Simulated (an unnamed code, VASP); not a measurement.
# TaGe2N4 (TaGe2N4 bilayer, AB) in two plane-wave programs, part 3 of 3

Wanted: the spread between two codes on one cell, functional and k mesh. Of the first pair: The structure shown is the start of the unnamed-code relaxation below; VASP solves that cell, so the two are compared at the walk's first step.

VASP 6.6.1 and the unnamed code.

So far. Step 5 (unnamed code: relaxation, PBE with D3(BJ)): This is the run of step 2 again, met here at its other cell.

### Step 6. VASP: single point, PBE with D3(BJ), relaxed cell, pair 2

Level of this step: PBE with D3(BJ), spin-polarised from an antiferromagnetic start; plane waves and PAW (N, Ge_d, Ta_pv) (VASP).

The same cell, functional, mesh and smearing now go to VASP, with its own data sets.

INCAR reads:

```
SYSTEM = TaGe2N4
PREC = Accurate
ENCUT = 520
EDIFF = 1E-06
NELM = 200
ISMEAR = -1
SIGMA = 0.05
LREAL = .FALSE.
ALGO = Normal
GGA = PE
IVDW = 12
NBANDS = 80
ISPIN = 2
MAGMOM = 0.01 0.01 0.01 0.01 -0.01 -0.01 -0.01 -0.01 0 0 -0 -0 0.24 -0.24
LASPH = .TRUE.
LMAXMIX = 4
LORBIT = 11
LWAVE = .FALSE.
LCHARG = .FALSE.
ISIF = 2
LDIPOL = .TRUE.
IDIPOL = 3
DIPOL = 0.5 0.5 0.5
LVHAR = .TRUE.
GGA_COMPAT = .FALSE.
NELMDL = -8
KPAR = 4
```

POSCAR reads:

```
TaGe2N4
1.0
    3.0577589413      0.0000000000      0.0000000000
   -1.5288794707      2.6480969218      0.0000000000
    0.0000000000      0.0000000000     67.8076251284
N Ge Ta
8 4 2
Direct
    0.0000000000      0.0000000000      0.3702476597
    0.3333333333      0.6666666667      0.4069496851
    0.3333333333      0.6666666667      0.4429192124
    0.0000000000      0.0000000000      0.4794569539
    0.3333333333      0.6666666667      0.5204479748
    0.6666666667      0.3333333333      0.5570757858
    0.6666666667      0.3333333333      0.5930595569
    0.3333333333      0.6666666667      0.6297660571
    0.3333333333      0.6666666667      0.3792920337
    0.3333333333      0.6666666667      0.4705832258
    0.6666666667      0.3333333333      0.5294625759
    0.6666666667      0.3333333333      0.6207189887
    0.0000000000      0.0000000000      0.4249483999
    0.3333333333      0.6666666667      0.5750718902
```

KPOINTS reads:

```
Automatic mesh
0
Gamma
12 12 1
0 0 0
```

PAW data sets: N, Ge_d and Ta_pv (PBE family, release 64).

The run is started by

```
mpirun -np 4 vasp_std
```

Log:

```text
[banner, memory and clock lines left out]
running    4 mpi-ranks, on    1 nodes
[...]
LDA part: xc-table for (Slater+PW92), standard interpolation
 [... a notice as in an earlier step ...]

 POSCAR, INCAR and KPOINTS ok, starting setup
[...]
entering main loop
       N       E                     dE             d eps       ncg     rms          rms(c)
DAV:   1     0.152565830911E+04    0.15257E+04   -0.55613E+04  8632   0.206E+03
DAV:   2     0.146459116677E+03   -0.13792E+04   -0.13099E+04  7360   0.663E+02
DAV:   3    -0.111253269509E+03   -0.25771E+03   -0.25405E+03  8240   0.203E+02
DAV:   4    -0.130619046307E+03   -0.19366E+02   -0.19132E+02  7696   0.714E+01
[...]
DAV:  96    -0.113006175225E+03   -0.22424E-03   -0.10866E-04  6224   0.327E-02    0.580E-02
DAV:  97    -0.113006268109E+03   -0.92884E-04   -0.22409E-05  6688   0.148E-02    0.579E-02
DAV:  98    -0.113006268928E+03   -0.81951E-06   -0.22744E-06  6040   0.560E-03
   1 F= -.11662349E+03 E0= -.11660466E+03  d E =-.376569E-01  mag=     0.1663
```

OUTCAR, selected parts (step 6):

```text
 Edisp (eV)   -3.61722

  Total      -0.19419    -0.19419    -0.11126     0.00000    -0.00000    -0.00000
  in kB      -0.56665    -0.56665    -0.32467     0.00000    -0.00000    -0.00000
  external pressure =       -0.49 kB  Pullay stress =        0.00 kB

 POSITION                                       TOTAL-FORCE (eV/Angst)
 -----------------------------------------------------------------------------------
      0.00000      0.00000     25.10561        -0.000000      0.000000      0.032460
     -0.00000      1.76540     27.59429        -0.000000      0.000000     -0.061167
     -0.00000      1.76540     30.03330         0.000000      0.000000      0.054311
      0.00000      0.00000     32.51084         0.000000     -0.000000     -0.038053
     -0.00000      1.76540     35.29034         0.000000     -0.000000      0.015462
      1.52888      0.88270     37.77399         0.000000      0.000000     -0.056291
      1.52888      0.88270     40.21396        -0.000000      0.000000      0.049724
     -0.00000      1.76540     42.70294         0.000000      0.000000     -0.023886
     -0.00000      1.76540     25.71889         0.000000      0.000000     -0.016769
     -0.00000      1.76540     31.90913         0.000000      0.000000      0.029030
      1.52888      0.88270     35.90160         0.000000      0.000000     -0.009887
      1.52888      0.88270     42.08948        -0.000000      0.000000      0.020521
      0.00000      0.00000     28.81474         0.000000      0.000000      0.002245
     -0.00000      1.76540     38.99426        -0.000000     -0.000000      0.002299
 -----------------------------------------------------------------------------------
    total drift:                                0.000002     -0.000002     -0.000153

  FREE ENERGIE OF THE ION-ELECTRON SYSTEM (eV)
  ---------------------------------------------------
  free  energy   TOTEN  =      -116.6234853746 eV

  energy  without entropy=     -116.5858284259  energy(sigma->0) =     -116.60465690

 magnetization (x)
# of ion       s       p       d       tot
------------------------------------------
    1        0.000   0.006   0.000   0.006
    2       -0.001   0.004   0.000   0.003
    3       -0.001   0.004   0.000   0.003
    4        0.000   0.006   0.000   0.006
    5       -0.000  -0.004   0.000  -0.004
    6        0.001  -0.003   0.000  -0.002
    7        0.001  -0.004   0.000  -0.003
    8       -0.000  -0.005   0.000  -0.005
    9        0.002   0.004   0.002   0.008
   10        0.002   0.004   0.001   0.008
   11       -0.002  -0.003  -0.001  -0.006
   12       -0.002  -0.003  -0.001  -0.006
   13        0.006   0.019   0.416   0.441
   14       -0.004  -0.015  -0.332  -0.351
--------------------------------------------------
tot          0.002   0.010   0.085   0.098

[... 1 part as in an earlier step ...]

[... 2 further parts left out ...]
[key lines of the parts left out:]
E-fermi :  -1.8924
```

### Step 7. Comparison

What differs besides the data sets and the points named for the pairs above, as far as they apply: the data sets hold 122 valence electrons in the unnamed code (on its default PAW (the set named soft_2) files) and 118 in VASP; site moments are counted in spheres of each program's own size. Total energies have different zeros and are not compared.

The two programs side by side:

| quantity | unnamed code | VASP | difference |
| --- | --- | --- | --- |
| total moment (μB) | 0.02 | 0.17 | -0.15 |
| moment on Ta13 (μB) | 0.24 | 0.44 | -0.20 |
| moment on Ta14 (μB) | -0.24 | -0.35 | +0.11 |

Forces on 7 of the 14 atoms, those with the largest forces and the largest differences (eV/Å; atoms numbered as in POSCAR):

| atom | unnamed code x, y, z | VASP x, y, z |
| --- | --- | --- |
| N1 | 0.000, 0.000, 0.000 | 0.000, 0.000, 0.032 |
| N2 | 0.000, 0.000, 0.002 | 0.000, 0.000, -0.061 |
| N3 | 0.000, 0.000, -0.003 | 0.000, 0.000, 0.054 |
| N4 | 0.000, 0.000, 0.000 | 0.000, 0.000, -0.038 |
| N6 | 0.000, 0.000, 0.003 | 0.000, 0.000, -0.056 |
| N7 | 0.000, 0.000, -0.002 | 0.000, 0.000, 0.050 |
| Ge10 | 0.000, 0.000, 0.002 | 0.000, 0.000, 0.029 |

The forces differ by 21 meV/Å r.m.s., where the r.m.s. force is 0.001 eV/Å in the unnamed code and 0.020 eV/Å in VASP: the atoms lie near their places of rest in the unnamed code, so a percentage would say little (all taken over all components). VASP's last cycles still show a density residual of 6e-03, so its state may not be settled. Where the cell holds vacuum, a pressure given here is an average over it and none of the material.

### Step 8. Results

- r.m.s. force difference (single point, PBE with D3(BJ), start cell, pair 1): 2.5 % of the r.m.s. force
- r.m.s. force difference (single point, PBE with D3(BJ), relaxed cell, pair 2): 21 meV/Å

The r.m.s. force difference is 21 meV/Å (single point, PBE with D3(BJ), relaxed cell, pair 2), beyond the 12 meV/Å picked in this series as the mark of a large difference. The data sets hold unlike numbers of valence electrons (122 in the unnamed code and 118 in VASP), so part of the differences may come from the potentials. The single point, PBE with D3(BJ), start cell, pair 1 pair compares unlike magnetic states, so its differences don't measure the programs. What causes the difference of the single point, PBE with D3(BJ), relaxed cell, pair 2 pair stays open here. Such differences can come from data sets, numerical settings and the points named under the comparisons, not from the functional's error against experiment.

### Rerun: the electronic cycle stopped too early

The electronic cycle of VASP's single point in step 6 ended like this:

```text
DAV:  96    -0.113006175225E+03   -0.22424E-03   -0.10866E-04  6224   0.327E-02    0.580E-02
DAV:  97    -0.113006268109E+03   -0.92884E-04   -0.22409E-05  6688   0.148E-02    0.579E-02
DAV:  98    -0.113006268928E+03   -0.81951E-06   -0.22744E-06  6040   0.560E-03
```

It met EDIFF = 1e-06 eV while the density's residual, rms(c) in the last column, was still 0.0058. EDIFF only tests the change in energy from one step to the next, and that can pause while the density is still moving.

The rerun has a tighter EDIFF. Changes to INCAR:

```diff
-EDIFF = 1E-06
+EDIFF = 1E-08
-NELM = 200
+NELM = 300
```

Started by `mpirun -np 16 vasp_std`, it ends with:

```text
DAV: 226    -0.113007552604E+03   -0.18021E-07    0.14688E-09  4048   0.164E-05    0.810E-06
DAV: 227    -0.113007552614E+03   -0.10130E-07    0.14860E-09  4104   0.139E-05    0.317E-06
DAV: 228    -0.113007552623E+03   -0.88403E-08    0.15113E-09  4056   0.109E-05
   1 F= -.11662477E+03 E0= -.11660788E+03  d E =-.337759E-01  mag=     0.0205
```

Before and after:

| run | EDIFF (eV) | last rms(c) | energy (eV) | moment of the cell (μB) | largest atomic moment (μB) | largest force (eV/Å) |
| --- | --- | --- | --- | --- | --- | --- |
| first run | 1e-06 | 5.8e-03 | -116.6047 | 0.166 | 0.441 | 0.061 |
| the same again | 1e-06 | 5.7e-03 | -116.6058 | 0.097 | 0.441 | 0.067 |
| rerun | 1e-08 | 3.2e-07 | -116.6079 | 0.021 | 0.439 | 0.064 |

The first run was on 4 MPI ranks of Intel Xeon 6975P-C (Granite Rapids), shared host. The new runs used another build of VASP 6.6.1, on 16 MPI ranks of AMD EPYC (Zen 4) in a virtual machine, shared host.

The moment of the cell goes from 0.166 to 0.021 μB (-87.7 %). Single force components change by up to 0.014 eV/Å. The new values replace the first ones. The other numbers above are still those of the first settings.

Beside the unnamed code, whose run is unchanged (differences are the unnamed code less VASP):

| quantity | unnamed code | VASP, first | VASP, rerun | difference, first | difference, rerun |
| --- | --- | --- | --- | --- | --- |
| moment of the cell (μB) | 0.020 | 0.166 | 0.021 | -0.147 | -0.001 |

The rerun lies closer to the unnamed code, so VASP's set-up was at least part of the first difference there. The r.m.s. difference from the unnamed code's forces goes from 21 to 23 meV/Å.

[Lines on the potential files, build, host, timing and source positions are cut from VASP's logs without a mark.]

[Logs are printed without paths, hosts, clocks, repeated set-up lines and the standing remarks that a program may print on its own settings, such as how far it seeks lower states.]

[Hosts, paths, dates, database ids (printed as entryN), source tags and the programs' standing remarks are cut or masked in the printed files.]

[VASP runs that did not converge can be left out without a line of their own.]
